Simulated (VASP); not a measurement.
# TaN (Fm-3m) in VASP: a series of runs

TaN is run at these levels: PBEsol; tasks: vibrations by perturbation theory.

Everything below comes from runs of VASP 6.6.1. Logs are shortened: lines on timing, memory, paths and dates and some standing lists are left out, and cuts for length are marked.

## (1) The cell of the first run

The structure is cubic, space group Fm-3m (No. 225). The conventional cell has a = 4.361 Å, b = 4.361 Å, c = 4.361 Å, α = 90.00°, β = 90.00°, γ = 90.00°. Ta (site symmetry m-3m) has 6 N at 2.18 Å within 2.9 Å. N (site symmetry m-3m) has 6 Ta at 2.18 Å within 2.9 Å.

## (2) Vibrations by perturbation theory, PBEsol

The input, INCAR:

```
SYSTEM = TaN
ALGO = Normal ; EDIFF = 1E-8
ENCUT = 520 ; GGA = PS
IBRION = 8 ; ISIF = 2
ISMEAR = -1 ; LASPH = .TRUE.
LCHARG = .FALSE. ; LREAL = .FALSE.
LWAVE = .FALSE. ; NELM = 80
NSW = 1 ; PREC = Accurate
SIGMA = 0.15
```

The input, KPOINTS:

```
k-points
0
G
  16 16 16
  0 0 0
```

The input, POSCAR:

```
TaN
1.0
    0.0000000000      2.1804319130      2.1804319130
    2.1804319130      0.0000000000      2.1804319130
    2.1804319130      2.1804319130      0.0000000000
Ta N
1 1
Direct
    0.5000000000      0.5000000000      0.5000000000
    0.0000000000      0.0000000000      0.0000000000
```

Potentials or basis: VASP PAW PBE potentials, release 64 (Ta_pv, N).

Run with:

```console
cat potpaw_PBE.64/Ta_pv/POTCAR potpaw_PBE.64/N/POTCAR > POTCAR
mpirun -np 1 vasp_std > vasp.out
```

OUTCAR:

```text
SYSTEM = TaN
   EDIFF = 1E-8
   ENCUT = 520
   GGA = PS
   IBRION = 8
   ISIF = 2
   ISMEAR = -1
   LASPH = .TRUE.
   LREAL = .FALSE.
   NELM = 80
   NSW = 1
   PREC = Accurate

 ion  position               nearest neighbor table
   1  0.500  0.500  0.500-   2 2.18   2 2.18   2 2.18   2 2.18   2 2.18   2 2.18
   2  0.000  0.000  0.000-   1 2.18   1 2.18   1 2.18   1 2.18   1 2.18   1 2.18

  LATTYP: Found a face centered cubic cell.
 ALAT       =     4.3608638260

  Lattice vectors:

 A1 = (   0.0000000000,   2.1804319130,   2.1804319130)
 A2 = (   2.1804319130,   0.0000000000,   2.1804319130)
 A3 = (   2.1804319130,   2.1804319130,   0.0000000000)

Analysis of symmetry for initial positions (statically):
=====================================================================
 Subroutine PRICEL returns:
 Original cell was already a primitive cell.

 Routine SETGRP: Setting up the symmetry group for a
 face centered cubic supercell.

 Subroutine GETGRP returns: Found 48 space group operations
[... 9 lines left out ...]

 Routine SETGRP: Setting up the symmetry group for a
 face centered cubic supercell.

 Subroutine GETGRP returns: Found 48 space group operations
[... 11 lines left out ...]
                                     Primitive cell

  volume of cell :      20.7328

  direct lattice vectors                    reciprocal lattice vectors
     0.000000000  2.180431913  2.180431913    -0.229312366  0.229312366  0.229312366
     2.180431913  0.000000000  2.180431913     0.229312366 -0.229312366  0.229312366
     2.180431913  2.180431913  0.000000000     0.229312366  0.229312366 -0.229312366

  length of vectors
     3.083596383  3.083596383  3.083596383     0.397180668  0.397180668  0.397180668

  position of ions in fractional coordinates (direct lattice)
     0.500000000  0.500000000  0.500000000
     0.000000000  0.000000000  0.000000000

  ion indices of the primitive-cell ions
   primitive index   ion index
[... 498 lines left out ...]
  Total        0.6544512      0.6544512      0.6544512      0.0000000     -0.0000000      0.0000000
  in kB       50.5743481     50.5743481     50.5743481      0.0000000     -0.0000000      0.0000000
  external PRESSURE =      50.5743481 kB  Pullay stress =       0.0000000 kB

 VOLUME and BASIS-vectors are now :
 -----------------------------------------------------------------------------
  energy-cutoff  :      520.00
  volume of cell :       20.73
      direct lattice vectors                 reciprocal lattice vectors
     0.000000000  2.180431913  2.180431913    -0.229312366  0.229312366  0.229312366
     2.180431913  0.000000000  2.180431913     0.229312366 -0.229312366  0.229312366
     2.180431913  2.180431913  0.000000000     0.229312366  0.229312366 -0.229312366

 POSITION                                       TOTAL-FORCE (eV/Angst)
 -----------------------------------------------------------------------------------
      2.18043      2.18043      2.18043        -0.000000     -0.000000     -0.000000
      0.00000      0.00000      0.00000         0.000000      0.000000      0.000000
 -----------------------------------------------------------------------------------
    total drift:                                0.000000     -0.000000     -0.000000

  FREE ENERGIE OF THE ION-ELECTRON SYSTEM (eV)
  ---------------------------------------------------
  free  energy   TOTEN  =       -23.2368543440 eV

  energy  without entropy=      -23.1769399905  energy(sigma->0) =      -23.20689717

[... ionic steps 2 to 3 ...]

--------------------------------------- Ionic step        4  -------------------------------------------

------------------------ aborting loop because EDIFF is reached ----------------------------------------

[... ionic steps 5 to 6 ...]

--------------------------------------- Ionic step        7  -------------------------------------------

 Free energy of the ion-electron system (eV)
  ---------------------------------------------------
  ---------------------------------------------------
  free energy    TOTEN  =        -0.23380954 eV

  energy without entropy =       -0.23380954

------------------------ aborting loop because EDIFF is reached ----------------------------------------

 INTERNAL STRAIN TENSOR  FOR ION    2  DIRECTION 1   (eV/Angst):
 -----------------------------------------------------------------------------
     0.05338 -0.00000  0.00000
    -0.00000 -0.02455 -0.00000
     0.00000 -0.00000 -0.02455

 INTERNAL STRAIN TENSOR FOR ION    2 for displacements in x,y,z  (eV/Angst):
          X           Y           Z          XY          YZ          ZX
  --------------------------------------------------------------------------------
  x     0.00000     0.00000     0.00000     0.00000     0.00000     0.00000
  y     0.00000     0.00000     0.00000     0.00000     0.00000     0.00000
  z     0.00000     0.00000     0.00000     0.00000     0.00000     0.00000

 SECOND DERIVATIVES (NOT SYMMETRIZED)
 ------------------------------------
               1X          1Y          1Z          2X          2Y          2Z
  1X    -8.656040    0.000000    0.000000    8.656040    0.000000    0.000000
  1Y     0.000000   -8.656040    0.000000    0.000000    8.656040    0.000000
  1Z     0.000000    0.000000   -8.656040    0.000000    0.000000    8.656040
  2X     8.660560    0.000000    0.000000   -8.660560    0.000000    0.000000
  2Y     0.000000    8.660560    0.000000    0.000000   -8.660560    0.000000
  2Z     0.000000    0.000000    8.660560    0.000000    0.000000   -8.660560

 Eigenvectors and eigenvalues of the dynamical matrix
 ----------------------------------------------------

   1 f  =   12.762027 THz    80.186182 2PiTHz  425.695408 cm-1    52.779480 meV
             X         Y         Z           dx          dy          dz
      2.180432  2.180432  2.180432     0.264366    0.043527    0.000000
      0.000000  0.000000  0.000000    -0.950641   -0.156520    0.000000
[... 21 lines left out ...]
   6 f/i=    0.000860 THz     0.005403 2PiTHz    0.028682 cm-1     0.003556 meV
             X         Y         Z           dx          dy          dz
      2.180432  2.180432  2.180432     0.043665   -0.961435    0.044179
      0.000000  0.000000  0.000000     0.012143   -0.267368    0.012286

--------------------------------------------------------------------------------------------------------

 ELASTIC MODULI CONTR FROM IONIC RELAXATION (kBar)
 Direction    XX          YY          ZZ          XY          YZ          ZX
 --------------------------------------------------------------------------------
 XX           0.0000      0.0000      0.0000      0.0000      0.0000      0.0000
 YY           0.0000      0.0000      0.0000      0.0000      0.0000      0.0000
 ZZ           0.0000      0.0000      0.0000      0.0000      0.0000      0.0000
 XY           0.0000      0.0000      0.0000      0.0000      0.0000      0.0000
 YZ           0.0000      0.0000      0.0000      0.0000      0.0000      0.0000
 ZX           0.0000      0.0000      0.0000      0.0000      0.0000      0.0000
 --------------------------------------------------------------------------------
```

Wall time 2.8 min (1 thread of Intel Xeon Platinum 8259CL at 2.50GHz (Skylake/Cascade Lake), shared host); peak memory 0.35 GiB.

Results:

```yaml
Highest_phonon_frequency_at_Γ_LO-TO_splitting_left_out: 426 cm⁻¹
```

Phonon frequencies in cm⁻¹ (negative: imaginary):
```
              q point        frequencies
(0.000, 0.000, 0.000)  0 0 0 426 426 426
```

Caveat: the cell wasn't relaxed at this level first, which shifts response properties; the PAW data sets were made with another functional, which shifts forces and pressure a little; spin-orbit coupling is left out, which moves the levels of the heavy elements.

## (3) Vibrations by perturbation theory, PBEsol

This run uses another cell than the first one, of 10.57 Å³/atom, 1.020 times its volume.

The input, INCAR:

```
  PREC = Accurate
  ENCUT = 520
  EDIFF = 1E-8
  ISMEAR = -1
  SIGMA = 0.15
  LREAL = F
  LASPH = T
  NELM = 80
  ALGO = Normal
  ISIF = 2
  LWAVE = F
  LCHARG = F
  GGA = PS
  IBRION = 8
  NSW = 1
```

The input, KPOINTS:

```
regular mesh
0
Gamma
  16 16 16
```

The input, POSCAR:

```
TaN
1.0
    0.0000000000      2.1947174751      2.1947174751
    2.1947174751      0.0000000000      2.1947174751
    2.1947174751      2.1947174751      0.0000000000
Ta N
1 1
Direct
    0.5000000000      0.5000000000      0.5000000000
    0.0000000000      0.0000000000      0.0000000000
```

Potentials or basis: VASP PAW PBE potentials, release 64 (Ta_pv, N).

Run with:

```console
cat potpaw_PBE.64/Ta_pv/POTCAR potpaw_PBE.64/N/POTCAR > POTCAR
mpirun -np 1 vasp_std > vasp.out
```

OUTCAR:

```text
PREC = Accurate
   ENCUT = 520
   EDIFF = 1E-8
   ISMEAR = -1
   LREAL = F
   LASPH = T
   NELM = 80
   ISIF = 2
   GGA = PS
   IBRION = 8
   NSW = 1

 ion  position               nearest neighbor table
   1  0.500  0.500  0.500-   2 2.19   2 2.19   2 2.19   2 2.19   2 2.19   2 2.19
   2  0.000  0.000  0.000-   1 2.19   1 2.19   1 2.19   1 2.19   1 2.19   1 2.19

  LATTYP: Found a face centered cubic cell.
 ALAT       =     4.3894349502

  Lattice vectors:

 A1 = (   0.0000000000,   2.1947174751,   2.1947174751)
 A2 = (   2.1947174751,   0.0000000000,   2.1947174751)
 A3 = (   2.1947174751,   2.1947174751,   0.0000000000)

Analysis of symmetry for initial positions (statically):
=====================================================================
 Subroutine PRICEL returns:
 Original cell was already a primitive cell.

 Routine SETGRP: Setting up the symmetry group for a
 face centered cubic supercell.

 Subroutine GETGRP returns: Found 48 space group operations
[... 9 lines left out ...]

 Routine SETGRP: Setting up the symmetry group for a
 face centered cubic supercell.

 Subroutine GETGRP returns: Found 48 space group operations
[... 11 lines left out ...]
                                     Primitive cell

  volume of cell :      21.1430

  direct lattice vectors                    reciprocal lattice vectors
     0.000000000  2.194717475  2.194717475    -0.227819756  0.227819756  0.227819756
     2.194717475  0.000000000  2.194717475     0.227819756 -0.227819756  0.227819756
     2.194717475  2.194717475  0.000000000     0.227819756  0.227819756 -0.227819756

  length of vectors
     3.103799219  3.103799219  3.103799219     0.394595393  0.394595393  0.394595393

  position of ions in fractional coordinates (direct lattice)
     0.500000000  0.500000000  0.500000000
     0.000000000  0.000000000  0.000000000

[... 518 lines left out ...]
    total drift:                                0.000000     -0.000000     -0.000000

  FREE ENERGIE OF THE ION-ELECTRON SYSTEM (eV)
  ---------------------------------------------------
  free  energy   TOTEN  =       -23.2409103885 eV

  energy  without entropy=      -23.1795130242  energy(sigma->0) =      -23.21021171

[... ionic steps 2 to 3 ...]

--------------------------------------- Ionic step        4  -------------------------------------------

------------------------ aborting loop because EDIFF is reached ----------------------------------------

[... ionic steps 5 to 6 ...]

--------------------------------------- Ionic step        7  -------------------------------------------

 Free energy of the ion-electron system (eV)
  ---------------------------------------------------
  ---------------------------------------------------
  free energy    TOTEN  =        -0.23335455 eV

  energy without entropy =       -0.23335455

------------------------ aborting loop because EDIFF is reached ----------------------------------------

 INTERNAL STRAIN TENSOR  FOR ION    2  DIRECTION 1   (eV/Angst):
 -----------------------------------------------------------------------------
     0.05333  0.00000  0.00000
    -0.00000 -0.02426  0.00000
     0.00000  0.00000 -0.02426

 INTERNAL STRAIN TENSOR FOR ION    2 for displacements in x,y,z  (eV/Angst):
          X           Y           Z          XY          YZ          ZX
  --------------------------------------------------------------------------------
  x     0.00000     0.00000     0.00000     0.00000     0.00000     0.00000
  y     0.00000     0.00000     0.00000     0.00000     0.00000     0.00000
  z     0.00000     0.00000     0.00000     0.00000     0.00000     0.00000

 SECOND DERIVATIVES (NOT SYMMETRIZED)
 ------------------------------------
               1X          1Y          1Z          2X          2Y          2Z
  1X    -7.655112    0.000000    0.000000    7.655112    0.000000    0.000000
  1Y     0.000000   -7.655112    0.000000    0.000000    7.655112    0.000000
  1Z     0.000000    0.000000   -7.655112    0.000000    0.000000    7.655112
  2X     7.647152    0.000000    0.000000   -7.647152    0.000000    0.000000
  2Y     0.000000    7.647152    0.000000    0.000000   -7.647152    0.000000
  2Z     0.000000    0.000000    7.647152    0.000000    0.000000   -7.647152

 Eigenvectors and eigenvalues of the dynamical matrix
 ----------------------------------------------------

   1 f  =   11.992808 THz    75.353038 2PiTHz  400.037029 cm-1    49.598248 meV
             X         Y         Z           dx          dy          dz
      2.194717  2.194717  2.194717     0.268120   -0.000000    0.000000
      0.000000  0.000000  0.000000    -0.963386   -0.000000    0.000000
[... 21 lines left out ...]
   6 f/i=    0.001612 THz     0.010126 2PiTHz    0.053756 cm-1     0.006665 meV
             X         Y         Z           dx          dy          dz
      2.194717  2.194717  2.194717     0.099166   -0.127025   -0.949812
      0.000000  0.000000  0.000000     0.027599   -0.035352   -0.264342

--------------------------------------------------------------------------------------------------------

 ELASTIC MODULI CONTR FROM IONIC RELAXATION (kBar)
 Direction    XX          YY          ZZ          XY          YZ          ZX
 --------------------------------------------------------------------------------
 XX           0.0000      0.0000      0.0000      0.0000      0.0000      0.0000
 YY           0.0000      0.0000      0.0000      0.0000      0.0000      0.0000
 ZZ           0.0000      0.0000      0.0000      0.0000      0.0000      0.0000
 XY           0.0000      0.0000      0.0000      0.0000      0.0000      0.0000
 YZ           0.0000      0.0000      0.0000      0.0000      0.0000      0.0000
 ZX           0.0000      0.0000      0.0000      0.0000      0.0000      0.0000
 --------------------------------------------------------------------------------
```

Wall time 96 s (1 thread of Intel Xeon 6975P-C (Granite Rapids), shared host); peak memory 0.35 GiB.

What came out:

```yaml
Highest_phonon_frequency_at_Γ_LO-TO_splitting_left_out: 400 cm⁻¹
```

Phonon frequencies in cm⁻¹ (negative: imaginary):
| q point | frequencies |
| --- | --- |
| (0.000, 0.000, 0.000) | 0 0 0 400 400 400 |

Caveat: the cell wasn't relaxed at this level first, which shifts response properties; the PAW data sets were made with another functional, which shifts forces and pressure a little; spin-orbit coupling is left out, which moves the levels of the heavy elements.

[end of part 1 of 2]

A second look at the settings:

The output of some of the VASP runs behind these results holds a warning:

```
Your highest band is occupied at some k-points! Unless you are
performing a calculation for an insulator or semiconductor, without
unoccupied bands, you have included TOO FEW BANDS!! Please increase
the parameter NBANDS in file INCAR to ensure that the highest band
is unoccupied at all k-points. It is always recommended to include
a few unoccupied bands to accelerate the convergence of
molecular-dynamics runs (even for insulators or semiconductors),
since the presence of unoccupied bands improves wavefunction
prediction and helps to suppress 'band-crossings'.
```

With so few bands the highest one wasn't always empty. A run without an empty band can't tell whether further states should be occupied, and if they should, its results are off.

Each run in the table below was done again with the change shown and all else as before. The warning no longer appears. No other runs are compared here.

| run | change | quantity | first run | second run |
| --- | --- | --- | --- | --- |
| TaN, PBEsol, 16×16×16 mesh, input cell of 10.57 Å³ per atom | NBANDS default → 18 | highest mode of the calculated cell (cm⁻¹) | 400 | 400 |
| TaN, PBEsol, 16×16×16 mesh, input cell of 10.37 Å³ per atom | NBANDS default → 18 | highest mode of the calculated cell (cm⁻¹) | 426 | 426 |

The values in the table hardly move, which could only be known by checking.

All runs used VASP 6.6.1, the later ones in a build with local bug fixes. The second runs took 143 s to 168 s each on one core of an Intel Xeon, on a shared host.
